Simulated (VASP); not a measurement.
Crystal: Fe.

```
CELL_PARAMETERS angstrom
2.55376 0.00000 0.00000
-1.27688 2.21162 0.00000
0.00000 0.00000 8.34057
ATOMIC_POSITIONS crystal
Fe 0.00000 0.00000 0.00000
Fe 0.00000 0.00000 0.50000
Fe 0.33333 0.66667 0.25000
Fe 0.66667 0.33333 0.75000
```

| Quantity | Value |
| --- | --- |
| Program | VASP 6.6.1 |
| Task | relaxation of cell and atoms |
| Functional | PBEsol |
| Potentials or basis | VASP PAW PBE potentials, release 64 (Fe) |
| Cutoff | 600 eV |
| k mesh | 14 × 14 × 4 |
| Occupations | fermi-dirac, width 0.1 eV |
| Spin | no spin polarisation |

At the start: pressure -37.2 GPa; volume 11.78 Å³/atom.

**Question.** Where does the relaxation end?

**Answer.** Over 7 steps the energy falls by 266.6 meV/atom and the volume is 9.85 Å³/atom (-16.3 %); space group P6_3/mmc (No. 194, to 0.05 Å).

The path:
```csv
step,energy change (eV),largest force (eV/Å),pressure (GPa),volume (Å³)
1,0.0000,0.0000,-37.22,47.11
2,1.8916,0.0000,138.13,30.81
3,-1.0590,0.0000,-3.57,39.88
4,-1.0640,0.0000,-1.06,39.55
5,-1.0645,0.0000,0.13,39.41
6,-1.0663,0.0000,0.07,39.42
7,-1.0665,0.0000,0.06,39.42
```

Final structure:
```
CELL_PARAMETERS angstrom
2.41813 0.00000 0.00000
-1.20907 2.09417 0.00000
0.00000 0.00000 7.78343
ATOMIC_POSITIONS crystal
Fe 0.00000 0.00000 0.00000
Fe 0.00000 0.00000 0.50000
Fe 0.33333 0.66667 0.25000
Fe 0.66667 0.33333 0.75000
```

Caveat: the volume moved by over 15 % at a fixed basis, so the end points are rough; the PAW data sets were made with another functional, which shifts forces and pressure a little; the run has no spin polarisation.

The PBEsol cell relaxation behind this (4 atoms in its input) took 3.7 min of wall time on one MPI rank of Intel Xeon 6975P-C (Granite Rapids). Command: `mpirun -np 1 vasp_std > vasp.out`. The host was shared, so the time is rough.

A closer look at the VASP input:

There is a warning in the output of the VASP run above:

```
Your highest band is occupied at some k-points! Unless you are
performing a calculation for an insulator or semiconductor, without
unoccupied bands, you have included TOO FEW BANDS!! Please increase
the parameter NBANDS in file INCAR to ensure that the highest band
is unoccupied at all k-points. It is always recommended to include
a few unoccupied bands to accelerate the convergence of
molecular-dynamics runs (even for insulators or semiconductors),
since the presence of unoccupied bands improves wavefunction
prediction and helps to suppress 'band-crossings'.
```

With 20 bands the highest one wasn't always empty. A run without an empty band can't tell whether further states should be occupied, and if they should, its results are off.

The run was repeated with this line in the INCAR, all else as before:

```
NBANDS = 28
```

The warning no longer appears.

|  | first run | second run |
| --- | --- | --- |
| relaxed volume per atom (Å³) | 9.85 | 9.85 |
| relaxed length of the first cell vector (Å) | 2.418 | 2.418 |
| relaxed length of the third cell vector (Å) | 7.783 | 7.784 |

Here the values hardly move, which could only be known by checking.

Both runs used VASP 6.6.1, the later one in a build with local bug fixes. The second took 259 s on one core of an Intel Xeon 6975P-C, on a shared host.
